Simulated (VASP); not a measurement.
# CdS (Hawleyite): input slips in a band-gap run and what they do, part 2 of 2

Some runs for the gap of CdS (Hawleyite) get a fault in the input on purpose. Which of them show, and how? The starting structure is a measured crystal structure from the Crystallography Open Database. Cell and atoms stay as given unless a step says otherwise.

VASP 6.6.1.

Results so far: reference 0.886 eV.

## 5. Bands with a hybrid's name typed into the meta-GGA tag

Level of this step: the functional as typed; plane waves and PAW (Cd, S) (VASP).

A slip made on purpose: a hybrid's name typed into the meta-GGA tag. Against step 2 the input has METAGGA = HSE06 and no GGA (also changed: NELM).

INCAR

```
SYSTEM = CdS
PREC = Accurate
ENCUT = 350
EDIFF = 1E-06
NELM = 60
ISMEAR = 0
SIGMA = 0.03
LREAL = .FALSE.
ALGO = Normal
NBANDS = 21
LORBIT = 11
LWAVE = .FALSE.
LCHARG = .FALSE.
KPAR = 4
METAGGA = HSE06
```

POSCAR

```
CdS
1.0
    0.0000000000      2.9165000000      2.9165000000
    2.9165000000      0.0000000000      2.9165000000
    2.9165000000      2.9165000000      0.0000000000
Cd S
1 1
Direct
    0.0000000000      0.0000000000      0.0000000000
    0.7500000000      0.7500000000      0.7500000000
```

KPOINTS

```
Automatic mesh
0
Gamma
6 6 6
0 0 0
```

KPOINTS_OPT

```
Line mode
10
Line-mode
Reciprocal
  0.00000000   0.00000000   0.00000000 GAMMA
  0.50000000   0.00000000   0.50000000 X

  0.50000000   0.00000000   0.50000000 X
  0.50000000   0.25000000   0.75000000 W

  0.50000000   0.25000000   0.75000000 W
  0.37500000   0.37500000   0.75000000 K

  0.37500000   0.37500000   0.75000000 K
  0.00000000   0.00000000   0.00000000 GAMMA

  0.00000000   0.00000000   0.00000000 GAMMA
  0.50000000   0.50000000   0.50000000 L

  0.50000000   0.50000000   0.50000000 L
  0.62500000   0.25000000   0.62500000 U

  0.62500000   0.25000000   0.62500000 U
  0.50000000   0.25000000   0.75000000 W

  0.50000000   0.25000000   0.75000000 W
  0.50000000   0.50000000   0.50000000 L

  0.50000000   0.50000000   0.50000000 L
  0.37500000   0.37500000   0.75000000 K

  0.62500000   0.25000000   0.62500000 U
  0.50000000   0.00000000   0.50000000 X
```

The projector-augmented-wave data sets are Cd and S (LDA family, release 64).

The run is started by

```bash
$ mpirun -np 4 vasp_std
```

The log of the run:

```text
[banner, memory and clock lines left out]
[...]
|                                                                             |
|     EEEEEEE  RRRRRR   RRRRRR   OOOOOOO  RRRRRR      ###     ###     ###     |
|     E        R     R  R     R  O     O  R     R     ###     ###     ###     |
|     E        R     R  R     R  O     O  R     R     ###     ###     ###     |
|     EEEEE    RRRRRR   RRRRRR   O     O  RRRRRR       #       #       #      |
|     E        R   R    R   R    O     O  R   R                               |
|     E        R    R   R    R   O     O  R    R      ###     ###     ###     |
|     EEEEEEE  R     R  R     R  OOOOOOO  R     R     ###     ###     ###     |
|                                                                             |
|     Error: One of the selected functionals does not exist.                  |
|                                                                             |
|       ---->  I REFUSE TO CONTINUE WITH THIS SICK JOB ... BYE!!! <----       |
|                                                                             |

1
1
1
1

[... 1 part as in an earlier step ...]
```

The job ended after 3.6 s (4 MPI ranks of AMD EPYC 9R45, shared host).

VASP stopped with this message: “Error: One of the selected functionals does not exist”.

## 6. Bands with too few electronic steps

A slip made on purpose: too few electronic steps. Against step 2 the input has NELM = 4.

INCAR

```
SYSTEM = CdS
PREC = Accurate
ENCUT = 350
EDIFF = 1E-06
NELM = 4
ISMEAR = 0
SIGMA = 0.03
LREAL = .FALSE.
ALGO = Normal
GGA = CA
NBANDS = 21
LORBIT = 11
LWAVE = .FALSE.
LCHARG = .FALSE.
KPAR = 4
```

POSCAR is that of step 5.

KPOINTS is that of step 5.

KPOINTS_OPT is that of step 5.

The run is started by

```bash
$ mpirun -np 4 vasp_std
```

The log of the run:

```text
[... set-up lines as in an earlier step ...]
 entering main loop
       N       E                     dE             d eps       ncg     rms          rms(c)
[... 4 cycles as in an earlier step ...]
 -----------------------------------------------------------------------------
|                                                                             |
|           W    W    AA    RRRRR   N    N  II  N    N   GGGG   !!!           |
|           W    W   A  A   R    R  NN   N  II  NN   N  G    G  !!!           |
|           W    W  A    A  R    R  N N  N  II  N N  N  G       !!!           |
|           W WW W  AAAAAA  RRRRR   N  N N  II  N  N N  G  GGG   !            |
|           WW  WW  A    A  R   R   N   NN  II  N   NN  G    G                |
|           W    W  A    A  R    R  N    N  II  N    N   GGGG   !!!           |
|                                                                             |
|     The electronic self-consistency was not achieved in the given           |
|     number of steps (NELM). The forces and other quantities evaluated       |
|     might not be reliable so examine the results carefully. If you find     |
|     spurious results, we suggest increasing NELM, if you were close to      |
|     convergence or switching to a different ALGO or adjusting the           |
|     density mixing parameters otherwise.                                    |
|                                                                             |
 -----------------------------------------------------------------------------

   1 F= -.79097523E+01 E0= -.79097523E+01  d E =-.286485E-17
 Start KPOINTS_OPT (optional k-point list driver)
k-point batch [1-16\100]
       N       E                     dE             ncg
DAV:   1     0.777963300158E+02   -0.59384E+04      712
DAV:   2    -0.136690779891E+04   -0.14447E+04      762
DAV:   3    -0.142073542388E+04   -0.53828E+02      797
DAV:   4    -0.142099332883E+04   -0.25790E+00      762
[...]
k-point batch [97-100\100]
       N       E                     dE             ncg
DAV:   1     0.616466416463E+04   -0.21326E+04      200
DAV:   2     0.583299263288E+04   -0.33167E+03      201
DAV:   3     0.582184873062E+04   -0.11144E+02      208
DAV:   4     0.582179682205E+04   -0.51909E-01      198
```

Elapsed: 3.6 s, on 4 MPI ranks; peak memory 0.45 GiB.

OUTCAR, selected parts (step 6):

```text
  Total       -3.2766013     -3.2766013     -3.2766013      0.0000000      0.0000000     -0.0000000
  in kB     -105.8079371   -105.8079371   -105.8079371      0.0000000      0.0000000     -0.0000000
  external PRESSURE =    -105.8079371 kB  Pullay stress =       0.0000000 kB

  FREE ENERGIE OF THE ION-ELECTRON SYSTEM (eV)
  ---------------------------------------------------
  free  energy   TOTEN  =        -7.9097522538 eV

  energy  without entropy=       -7.9097522538  energy(sigma->0) =       -7.90975225

[... 3 parts as in an earlier step ...]

[... 1 further part left out ...]
[key lines of the parts left out:]
E-fermi :   0.5974
```

The electronic loop didn't reach EDIFF within its 4 cycles (NELM).

## 7. The runs compared

| run | ended | gap (eV) | core minutes |
| --- | --- | --- | --- |
| reference | converged | 0.886 | 0.387 |
| no empty bands | converged | - | 0.107 |
| a fixed density without a density file | stopped by VASP | - | 0.307 |
| a hybrid's name typed into the meta-GGA tag | stopped by VASP | - | 0.24 |
| too few electronic steps | not converged | - | 0.24 |

Core minutes are wall time times ranks of the run shown, on a shared host.

## 8. What came out

- reference gap: 0.886 eV
- run with no empty bands: converged
- run with a fixed density without a density file: stopped by VASP
- run with a hybrid's name typed into the meta-GGA tag: stopped by VASP
- run with too few electronic steps: not converged

**Reading.** VASP stopped by itself in the runs with a fixed density without a density file and a hybrid's name typed into the meta-GGA tag. The run with too few electronic steps didn't converge. The run without empty bands converged, and still can't show a gap. Further runs on this material are not shown.

## A fault in the set-up: too few frequencies

This part doesn't show the input or log of the run discussed here.

The frequency grid of the run of G0W0 on LDA for CdS with 232 bands and a gap of 1.710 eV drew no warning, which doesn't mean that it is fine enough. With NOMEGA = 40 and the range left to VASP, the grid reaches 176 eV, and near 10 eV its points lie 0.76 eV apart. A coarse grid also brings a wide broadening, because the default CSHIFT goes as OMEGAMAX/NOMEGA, and that shifts the quasiparticle levels.

The rerun takes more frequencies, sets the end of the grid's dense part (OMEGAMAX), and fixes CSHIFT so that grid and broadening can be tested one at a time. After a fresh ground state and empty bands, the GW step runs with these changes:

```diff
-NOMEGA = 40
+NOMEGA = 384
+MAXMEM = 1400
+OMEGAMAX = 30
+CSHIFT = 0.2
```

MAXMEM only caps each rank's memory. Started by `mpirun -np 4 vasp_std`, it gives these band edges in OUTCAR:

```text
 k-point   1 :       0.0000    0.0000    0.0000
  band No.  KS-energies  QP-energies   sigma(KS)   V_xc(KS)     V^pw_x(r,r')   Z            occupation Imag(sigma)
    ...
      9       2.5173       1.9467     -14.7110     -13.9086     -16.8583       0.7111       2.0000       0.0223
     10       3.3413       3.6011      -9.9993     -10.3536      -5.7211       0.7333       0.0000      -0.0815
```

All runs of the test:

| run | NOMEGA | OMEGAMAX (eV) | CSHIFT (eV) | spacing near 10 eV (eV) | gap (eV) | wall time |
| --- | --- | --- | --- | --- | --- | --- |
| first run | 40 | default | default | 0.76 | 1.710 | 15 s |
| the same again | 40 | default | default | 0.76 | 1.710 | 25 s |
| test | 192 | 30 | 0.4 | 0.29 | 1.711 | 36 s |
| test | 192 | 30 | 0.2 | 0.29 | 1.657 | 35 s |
| rerun | 384 | 30 | 0.2 | 0.15 | 1.654 | 56 s |
| test | 384 | 30 | 0.1 | 0.15 | 1.653 | 54 s |

Doubling the grid from 192 to 384 points moves the gap by 3 meV. Halving the broadening from 0.4 to 0.2 eV moves it by 54 meV, and halving it again by 2 meV. So the frequency integration is now good to about 0.03 eV. Differences are taken before rounding. The first run was on 4 MPI ranks of AMD EPYC 9R45 (Zen 5), shared host. The new runs used another build of VASP 6.6.1, on 4 MPI ranks of AMD EPYC (Zen 4) in a virtual machine, shared host.

The quasiparticle gap on this mesh is 1.65 eV, not 1.71 eV: the first grid put it 0.06 eV (3 %) too high. Anything else that rests on VASP's first quasiparticle levels still carries the first grid's error. The reruns keep the bands, response cutoff and k mesh of the first, so they say nothing about convergence in those.

[Lines on the potential files, build, host, timing and source positions are cut from VASP's logs without a mark.]

[Logs are printed without paths, hosts, clocks, repeated set-up lines and the standing remarks that a program may print on its own settings, such as how far it seeks lower states.]

[Hosts, paths, dates, database ids (printed as entryN), source tags and the programs' standing remarks are cut or masked in the printed files.]
